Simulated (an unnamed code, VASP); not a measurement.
**TeWSe in two plane-wave programs**

One calculation is typed for both programs; each brings its own data sets. How far apart do they land? The cell is taken from a series of runs on this material, whose earlier steps may have relaxed, scaled, displaced or heated it; both programs get it as it stands.

Program: the unnamed code. Level of theory: plane waves, with VASP 6.6.1 beside it; PBEsol. Results are calculated unless marked as measured.

### Step 1. The structure

The cell holds 3 atoms: 1 W, 1 Se and 1 Te. Cell: a = 3.449 Å, b = 3.449 Å, c = 30.400 Å, α = 90.0°, β = 90.0°, γ = 120.0°. Vacuum lies along c.

### Step 2. The unnamed code: zone-centre phonons, PBEsol, pair 1

The unnamed code runs on its PAW soft_1 files.

Second derivatives magnify differences that forces hide, and they need a tight electronic threshold.

The input, input.yaml:

```yaml
crystal:
  lattice:
    - [3.4489566389, 0.0, 0.0]
    - [-1.7244783194, 2.9868840658, 0.0]
    - [0.0, 0.0, 30.4]
  atoms:
    - { symbol: W, position: [0.3333333333, 0.6666666667, 0.3305501669] }
    - { symbol: Se, position: [0.6666666667, 0.3333333333, 0.3829817321] }
    - { symbol: Te, position: [0.6666666667, 0.3333333333, 0.2700207326] }
  periodic: [true, true, false]
kpoints:
  mp_grid: { grid: [9, 9, 1] }
hamiltonian:
  xc: pbesol
  pseudopotentials: { kind: paw, paw: { folder: soft_1 }, xc_functional: pbe }
scf:
  occupations: { method: fixed }
output:
  eigenvalues: true
phonons:
  method: dfpt
```

The run is started by

```console
dft run input.yaml --threads 4 --pin off --max-ram 16384MiB --backend cpu --events-out ev --progress --plain --runs-dir out
```

Numbers of over 12 decimals in the logs are rounded to 6 here.

Log:

```text
Engine: dft, aarch64-unknown-linux-gnu
Pseudopotentials: kind: paw
Pseudopotential: W, paw, valence charge 14, recommended cutoff 420 eV (normal), soft_1/W.paw
Pseudopotential: Se, paw, valence charge 16, recommended cutoff 420 eV (normal), soft_1/Se.paw
Pseudopotential: Te, paw, valence charge 16, recommended cutoff 420 eV (normal), soft_1/Te.paw
Functional definition: PBEsol
  exchange = pbesol_x
  correlation = pbesol_c
Crystal: 3 atoms, lattice volume = 313.170 Å³
Basis set: ecut = 420 eV, 6089 PW (Γ), exchange–correlation on 48×48×432 points (8 copies of the dense FFT grid, shifted against one another)
Bands: 28, of which v1, the nominal top of the filled ones, is band 23 counted from 1 (22 counted from 0)
Symmetry: 6 space group operations
k-points: 25 of 81 (irreducible under 2 space group operations, time reversal used)
Non-local potential: W, projectors of the file, l = 0: 3, l = 1: 2, l = 2: 2, l = 3: 1
Non-local potential: Se, projectors of the file, l = 0: 2, l = 1: 2, l = 2: 3, l = 3: 1
Non-local potential: Te, projectors of the file, l = 0: 2, l = 1: 2, l = 2: 2, l = 3: 1
PAW form: soft (Blöchl's): semilocal exchange-correlation on the pseudo side does not see the compensation charge
PAW frozen core: W, regenerated for the run's functional, and the local potential with it (the file was generated under x = pbe(κ = 0.804, μ = 0.219515), c = pbe(β = 0.066725))
PAW frozen core: Se, regenerated for the run's functional, and the local potential with it (the file was generated under x = pbe(κ = 0.804, μ = 0.219515), c = pbe(β = 0.066725))
PAW frozen core: Te, regenerated for the run's functional, and the local potential with it (the file was generated under x = pbe(κ = 0.804, μ = 0.219515), c = pbe(β = 0.066725))
PAW one-centre angular grid: W, 590 points (default); XC on 64 Gauss nodes
PAW one-centre angular grid: Se, 590 points (default); XC on 64 Gauss nodes
PAW one-centre angular grid: Te, 590 points (default); XC on 64 Gauss nodes
Initial density: superposition of atomic densities (neutral atoms: chi_scale 0, normalization atom)
Initial wavefunctions: pseudopotential atomic-orbital guess
Functional: x = pbesol(κ = 0.804, μ = 0.123457), c = pbesol(β = 0.046)
SCF iter   1: F=—  HF=-22584.644217 eV  |F-HF|=—  |Δ(HF+E_count)|=         —  Δρ=1.46e-2  dr2=2.07e0  ethr=3.10e-3  ⟨swp⟩=7.4  Hψ=3464  notcnv=0  defer=73
preconditioner: auto → Resta (q_TF=auto, 1.982 Å⁻¹)  ε∞=2.1  [insulator: Δε(μ)=1.086 eV  Ē_g=8.323 eV  n_scr=18 (ndim 8)  ℏωp=8.9 eV  f_vac=0.752  ε∞_Penn≈2.1  vacuum switching on, ρ_ref=5.0e-3 e/Å³]
SCF iter   2: F=—  HF=-22584.550745 eV  |F-HF|=—  |Δ(HF+E_count)|=   9.35e-2  Δρ=1.17e-2  dr2=3.01e0  ethr=3.10e-3  ⟨swp⟩=4.8  Hψ=1514  notcnv=0  defer=64
SCF iter   3: F=—  HF=-22584.305201 eV  |F-HF|=—  |Δ(HF+E_count)|=   2.46e-1  Δρ=6.39e-3  dr2=5.01e-1  ethr=3.10e-3  ⟨swp⟩=4.3  Hψ=1220  notcnv=0  defer=74
SCF iter   4: F=—  HF=-22584.255522 eV  |F-HF|=—  |Δ(HF+E_count)|=   4.97e-2  Δρ=3.06e-3  dr2=7.68e-2  ethr=1.09e-3  ⟨swp⟩=3.0  Hψ=1129  notcnv=0  defer=74
SCF iter   5: F=—  HF=-22584.245367 eV  |F-HF|=—  |Δ(HF+E_count)|=   1.02e-2  Δρ=1.21e-3  dr2=3.69e-3  ethr=1.67e-4  ⟨swp⟩=3.1  Hψ=1179  notcnv=0  defer=75
SCF iter   6: F=—  HF=-22584.245597 eV  |F-HF|=—  |Δ(HF+E_count)|=   2.30e-4  Δρ=3.82e-4  dr2=3.84e-4  ethr=8.03e-6  ⟨swp⟩=4.0  Hψ=1533  notcnv=0  defer=75
SCF iter   7: F=—  HF=-22584.245713 eV  |F-HF|=—  |Δ(HF+E_count)|=   1.15e-4  Δρ=1.11e-4  dr2=6.12e-5  ethr=8.35e-7  ⟨swp⟩=3.7  Hψ=1409  notcnv=0  defer=75
SCF iter   8: F=—  HF=-22584.245730 eV  |F-HF|=—  |Δ(HF+E_count)|=   1.67e-5  Δρ=2.85e-5  dr2=3.33e-6  ethr=1.33e-7  ⟨swp⟩=3.3  Hψ=1288  notcnv=0  defer=73
SCF iter   9: F=—  HF=-22584.245717 eV  |F-HF|=—  |Δ(HF+E_count)|=   1.21e-5  Δρ=5.72e-6  dr2=1.40e-7  ethr=7.24e-9  ⟨swp⟩=3.5  Hψ=1349  notcnv=0  defer=72
SCF iter  10: F=—  HF=-22584.245718 eV  |F-HF|=—  |Δ(HF+E_count)|=   2.18e-7  Δρ=1.58e-6  dr2=1.27e-8  ethr=3.04e-10  ⟨swp⟩=4.0  Hψ=1594  notcnv=0  defer=71
SCF iter  11: F=—  HF=-22584.245718 eV  |F-HF|=—  |Δ(HF+E_count)|=   4.91e-9  Δρ=3.45e-7  dr2=5.55e-10  ethr=2.77e-11  ⟨swp⟩=3.2  Hψ=1466  notcnv=0  defer=71
SCF iter  12: F=—  HF=-22584.245718 eV  |F-HF|=—  |Δ(HF+E_count)|=   1.76e-9  Δρ=1.59e-7  dr2=8.25e-10  ethr=1.00e-12  ⟨swp⟩=28.6  Hψ=8024  notcnv=0
SCF iter  13: F=-22584.245718 eV  HF=-22584.245718 eV  |F-HF|=2.91e-11  |Δ(HF+E_count)|=  7.24e-10  Δρ=5.25e-8  dr2=9.75e-11  ethr=1.00e-12  ⟨swp⟩=8.7  Hψ=4419  notcnv=0
SCF 1 converged in 13 iterations: F = -22584.245718 eV  dr2 = 9.75e-11
  greatest PAW one-centre occupation: 1.000 electrons in one spin orbital (limit 2), on the Se atom at site 1 (counted from 0), in its partial waves of l = 2
DFPT response loops at Γ: preconditioner auto → none (the input reference at scf.mixing.eps_inf says where Resta's filter doesn't serve); β = 0.50; Broyden in place of MSR1
SCF converged after 13 iterations
Free energy (F): -22584.245718 eV
Harris-Foulkes:  -22584.245718 eV  (|F-HF|=2.91e-11)
Internal energy: -22584.245718 eV  (E = F + TS)
E sigma→0 (E₀):  -22584.245718 eV
Fermi energy:    -5.064859 eV
--- Per-component energies (eV) ---
  E_band       = -1535.472951
  E_kinetic    = 705.813383
  E_local      = -113552.480741  (includes V_loc(G=0)·N_el)
  E_nonlocal   = -305.831267
  E_hartree    = 56395.823830
  E_xc         = -471.710781
  E_vxc        = -423.052552  (∫ρ·V_xc dr)
  E_paw        = -15132.162712  (= ΣΔE_a)
  E_vpaw       = -751.568799  (= ΣTr[D̂ρ^β])
  E_aug_tail   = -0.000124  (compensation charges beyond the density's cutoff)
  E_ewald      = 49774.697574
  E_core_change = 1.605121  (= ΣΔE_core)
  E_smearing   = -0.000000  (= −TS)
  E_closure    = -0.000000  (closes the sum)
  Σ components = -22584.245718   (vs F -22584.245718, Δ=0.00e0)
--- Band table (eV; the first three rows and the last of 25) ---
  k-point 0: bands = [... 19 lower, -7.1259, -5.9993, -5.9993, -5.1218, -2.1983 (-2.1983°), -2.1983 (-2.1983°), -1.4496, -1.4496, ... 1 higher]
  k-point 1: bands = [... 19 lower, -7.2288, -6.1988, -6.1333, -5.1880, -2.5706, -2.2720, -2.1491, -1.5505, ... 1 higher]
  k-point 2: bands = [... 19 lower, -7.2614, -6.4629, -6.3438, -5.6136, -3.1673, -2.5543, -2.4467, -1.2488, ... 1 higher]
  k-point 24: bands = [... 19 lower, -8.1933, -7.6451, -6.5023, -5.5418, -3.3809, -2.8493, -2.3028, -0.9184, ... 1 higher]
  ° read free of the cell's end (the report's vacuum.weakly_bound_levels)
--- Phonons (Γ-DFPT): 6 representative perturbations + reference, on 25 of 81 k-points (Σ response iterations 28) ---
  k mesh reduced under 2 symmetry operations, with k and −k counted as one. Each operation leaves every solved perturbation unchanged. A smaller set is not used because it would not reduce the number of displacements times k-points to solve
  ASR residual: 5.109e-5 → 0.000e0 eV/Å²; symmetrization residual: 5.428e-5 eV/Å²
  ASR residual per site (eV/Å²): 3.27e-5 2.79e-5 5.11e-5
  Γ frequencies (cm⁻¹): 0.00 0.00 0.00 139.10 139.10 202.31 222.25 222.25 277.41
  non-analytic LO–TO correction: not included (Born effective charges unavailable; polar crystals: no LO–TO splitting at Γ)
```

It took 51 s on 4 threads of Arm Neoverse V1, shared host; peak memory 1.2 GiB.

(Part 1 of 3 ends here.)

[Lines on the potential files, build, host, timing and source positions are cut from VASP's logs without a mark.]

[Logs are printed without paths, hosts, clocks, repeated set-up lines and the standing remarks that a program may print on its own settings, such as how far it seeks lower states.]

[Hosts, paths, dates, database ids (printed as entryN), source tags and the programs' standing remarks are cut or masked in the printed files.]

[VASP runs that did not converge can be left out without a line of their own.]
